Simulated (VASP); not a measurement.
The system is Si7P.

```
Si P
1.0
     5.40981    0.05098    0.00979
     0.05098    5.29981   -0.04482
     0.00979   -0.04482    5.37044
Si P
7 1
Cartesian
  0.0635 2.5889 2.6993
  3.9842 4.0407 1.3794
  2.7479 -0.0058 2.7676
  4.0316 1.3334 4.0252
  2.7430 2.6948 -0.0348
  1.3978 3.9499 3.9506
  1.4824 1.3181 1.2579
  -0.0387 -0.0021 -0.0391
```

| Item | Value |
| --- | --- |
| Program | VASP 6.6.1 |
| Task | relaxation of cell and atoms |
| Functional | PBE |
| Potentials or basis | VASP PAW PBE potentials, release 64 (Si, P) |
| Cutoff | 600 eV |
| k mesh | 4 × 4 × 4 |
| Occupations | gaussian, width 0.2 eV |
| Spin | no spin polarisation |

At the start: pressure 4.0 GPa; volume 19.24 Å³/atom.

How do energy, volume and symmetry change on relaxing?

Over 17 steps the energy falls by 54.6 meV/atom and the volume is 19.92 Å³/atom (+3.5 %); space group P1 (No. 1, to 0.1 Å) before, P-43m (No. 215, to 0.1 Å).

Step by step:
```
step  energy change (eV)  largest force (eV/Å)  pressure (GPa)  volume (Å³)
   1              0.0000                2.4261            4.04       153.95
   2             -0.2607                0.9346           -2.54       164.95
   3             -0.3444                0.8126           -0.78       161.03
   4             -0.4139                0.2080           -0.47       160.17
   5             -0.4159                0.2587           -0.38       160.00
   6             -0.4247                0.1377            0.26       158.80
   7             -0.4247                0.1371            0.23       158.86
   8             -0.4287                0.1117            0.08       159.15
   9             -0.4302                0.1675           -0.09       159.47
  10             -0.4334                0.0888           -0.07       159.47
  11             -0.4351                0.0884           -0.06       159.46
  12             -0.4351                0.0885           -0.06       159.46
  13             -0.4360                0.0709            0.06       159.25
  14             -0.4362                0.0546            0.02       159.32
  15             -0.4368                0.0299            0.00       159.36
  16             -0.4369                0.0452           -0.01       159.38
  17             -0.4371                0.0185            0.00       159.36
```

Final structure:
```cif
data_structure
_symmetry_space_group_name_H-M 'P 1'
_symmetry_Int_Tables_number 1
_cell_length_a 5.4148
_cell_length_b 5.4248
_cell_length_c 5.4253
_cell_angle_alpha 90.004
_cell_angle_beta 90.000
_cell_angle_gamma 90.130
_cell_volume 159.36
loop_
_atom_site_label
_atom_site_type_symbol
_atom_site_fract_x
_atom_site_fract_y
_atom_site_fract_z
_atom_site_occupancy
Si1 Si 0.00044 0.49985 0.49962 1
Si2 Si 0.74836 0.74867 0.25183 1
Si3 Si 0.50006 0.00031 0.49998 1
Si4 Si 0.74874 0.25132 0.74906 1
Si5 Si 0.49983 0.50024 0.99972 1
Si6 Si 0.25121 0.74907 0.74915 1
Si7 Si 0.25163 0.25082 0.25074 1
P1 P 0.99972 0.99972 0.99991 1
```

Caveat: the highest band isn't always empty, so the run may have too few bands.

The PBE cell relaxation behind this (8 atoms in its input) took 19 min of wall time on one MPI rank of Intel Xeon Platinum 8488C (Sapphire Rapids). Launch command: `mpirun -np 1 vasp_std > vasp.out`. The host was shared with other jobs.

Follow-up:

There is a warning in the output of the VASP run above:

```
Your highest band is occupied at some k-points! Unless you are
performing a calculation for an insulator or semiconductor, without
unoccupied bands, you have included TOO FEW BANDS!! Please increase
the parameter NBANDS in file INCAR to ensure that the highest band
is unoccupied at all k-points. It is always recommended to include
a few unoccupied bands to accelerate the convergence of
molecular-dynamics runs (even for insulators or semiconductors),
since the presence of unoccupied bands improves wavefunction
prediction and helps to suppress 'band-crossings'.
```

With 21 bands the highest one wasn't always empty. A run without an empty band can't tell whether further states should be occupied, and if they should, its results are off.

The run was repeated with this line in the INCAR, and nothing else changed:

```
NBANDS = 30
```

The warning no longer appears.

|  | first run | second run |
| --- | --- | --- |
| relaxed volume per atom (Å³) | 19.92 | 19.91 |
| relaxed length of the first cell vector (Å) | 5.415 | 5.421 |
| relaxed length of the second cell vector (Å) | 5.425 | 5.421 |
| relaxed length of the third cell vector (Å) | 5.425 | 5.421 |

Here the values hardly move, which could only be known by checking.

Both runs used VASP 6.6.1, the later one in a build with local bug fixes. The second took 13 min on one core of an Intel Xeon 6975P-C, on a shared host.
